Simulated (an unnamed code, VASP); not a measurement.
# Two plane-wave programs on NaLi2

Contents of INCAR:

```
PREC     = Accurate       # precision mode
ENCUT    = 750            # plane-wave cutoff, eV
EDIFF    = 1E-7           # SCF threshold, eV
ISMEAR   = 0              # smearing method
SIGMA    = 0.1            # smearing width, eV
LREAL    = F              # projectors in reciprocal space
LASPH    = T              # aspherical terms in the spheres
NELM     = 120            # most SCF steps
ALGO     = Normal         # electronic algorithm
ISIF     = 3              # what is computed and relaxed
LWAVE    = F              # write WAVECAR
LCHARG   = F              # write CHGCAR
GGA      = PE             # functional
IBRION   = 2              # ionic algorithm
NSW      = 90             # ionic steps
EDIFFG   = -0.04          # ionic threshold
GGA_COMPAT= F            
NELMIN   = 4
```

The input KPOINTS:

```
Automatic mesh
0
Gamma
  4 4 4
```

File POSCAR:

```
NaLi2
1.0
    0.0000000000      3.5659003462      3.5659003462
    3.5659003462      0.0000000000      3.5659003462
    3.5659003462      3.5659003462      0.0000000000
Na Li
2 4
Direct
    0.0000000000      0.0000000000      0.0000000000
    0.2500000000      0.2500000000      0.2500000000
    0.6250000000      0.6250000000      0.6250000000
    0.1250000000      0.6250000000      0.6250000000
    0.6250000000      0.6250000000      0.1250000000
    0.6250000000      0.1250000000      0.6250000000
```

Input for the unnamed code:

```yaml
crystal:
  lattice:
    - [0.0, 3.5659003462, 3.5659003462]
    - [3.5659003462, 0.0, 3.5659003462]
    - [3.5659003462, 3.5659003462, 0.0]
  atoms:
    - { symbol: Na, position: [0.0, 0.0, 0.0] }
    - { symbol: Na, position: [0.25, 0.25, 0.25] }
    - { symbol: Li, position: [0.625, 0.625, 0.625] }
    - { symbol: Li, position: [0.125, 0.625, 0.625] }
    - { symbol: Li, position: [0.625, 0.625, 0.125] }
    - { symbol: Li, position: [0.625, 0.125, 0.625] }
basis:
  ecutwfc: 420
kpoints:
  mp_grid: { grid: [4, 4, 4] }
hamiltonian:
  xc: pbe
scf:
  occupations: { method: gaussian, width: 0.1 }
  lower_state_search: "off"
output:
  forces: true
  stress: true
  eigenvalues: true
relax:
  adjacent_minimum: "off"
  f_tol: 0.04
  max_steps: 70
  cell: { stress_tol: 0.4 }
```

Alike in both runs: task relaxation of cell and atoms; functional PBE; k mesh 4 × 4 × 4; occupations gaussian, width 0.1 eV; no spin polarisation.

```csv
,VASP,unnamed code
version,VASP 6.6.1,unnamed code
potentials or method,"VASP PAW PBE potentials, release 64 (Na_sv, Li_sv), cutoff 750 eV","scalar-relativistic, plane waves, PAW"
valence electrons in the cell,30,30
```

VASP gave:

- gap on the k mesh at the Fermi level, each at its own relaxed structure (eV): none
- relaxed volume (Å³/atom): 20.53
- relaxed cell length with the largest relative difference (Å): 5.585

Question: Estimate the unnamed code's values.

Answer: gap on the k mesh at the Fermi level, each at its own relaxed structure (eV): none; relaxed volume (Å³/atom): 25.55; relaxed cell length with the largest relative difference (Å): 6.008.

A gap of «none» marks a metal or a gap that the smearing closes. One of these differences is far larger than is usual between the two programs; its cause wasn't traced.

The k mesh is coarse, so the values compare programs but aren't converged. Noted on VASP's run: the cutoff is short for stress, so the pressure is rough; the volume moved by over 15 % at a fixed basis, so the end points are rough.

Follow-up:

A setting needs another look in the VASP run above. ENCUT = 750 eV leaves little margin over the default cutoff (ENMAX) of the Na_sv potential. An incomplete basis shows most in the stress, where it acts as a false pressure (Pulay stress), and so also in a relaxed cell. The usual choice for stresses is about 1.3 times the largest ENMAX.

So the calculation was run again with this line in the INCAR, all else as before:

```
ENCUT = 840
```

|  | first run | second run |
| --- | --- | --- |
| relaxed volume per atom (Å³) | 20.53 | 22.62 |
| relaxed length of the first cell vector (Å) | 5.585 | 5.768 |

With the change the relaxed volume per atom grows by 2.09 Å³ (10 %). As far as this setting goes, the second run's values are the better ones. But the second run ends far from its input cell, whose plane waves it kept, so it should be relaxed again from there. The other settings and the input cell are as before, and weren't tested.

Both runs used VASP 6.6.1, the later one in a build with local bug fixes that don't change this comparison.

Command lines:

- VASP: `mpirun -np 1 vasp_std > vasp.out`
- unnamed code: `dft run input.yaml --threads 1 --pin off --max-ram 2560MiB --backend cpu --events-out ev --progress --plain --runs-dir out`
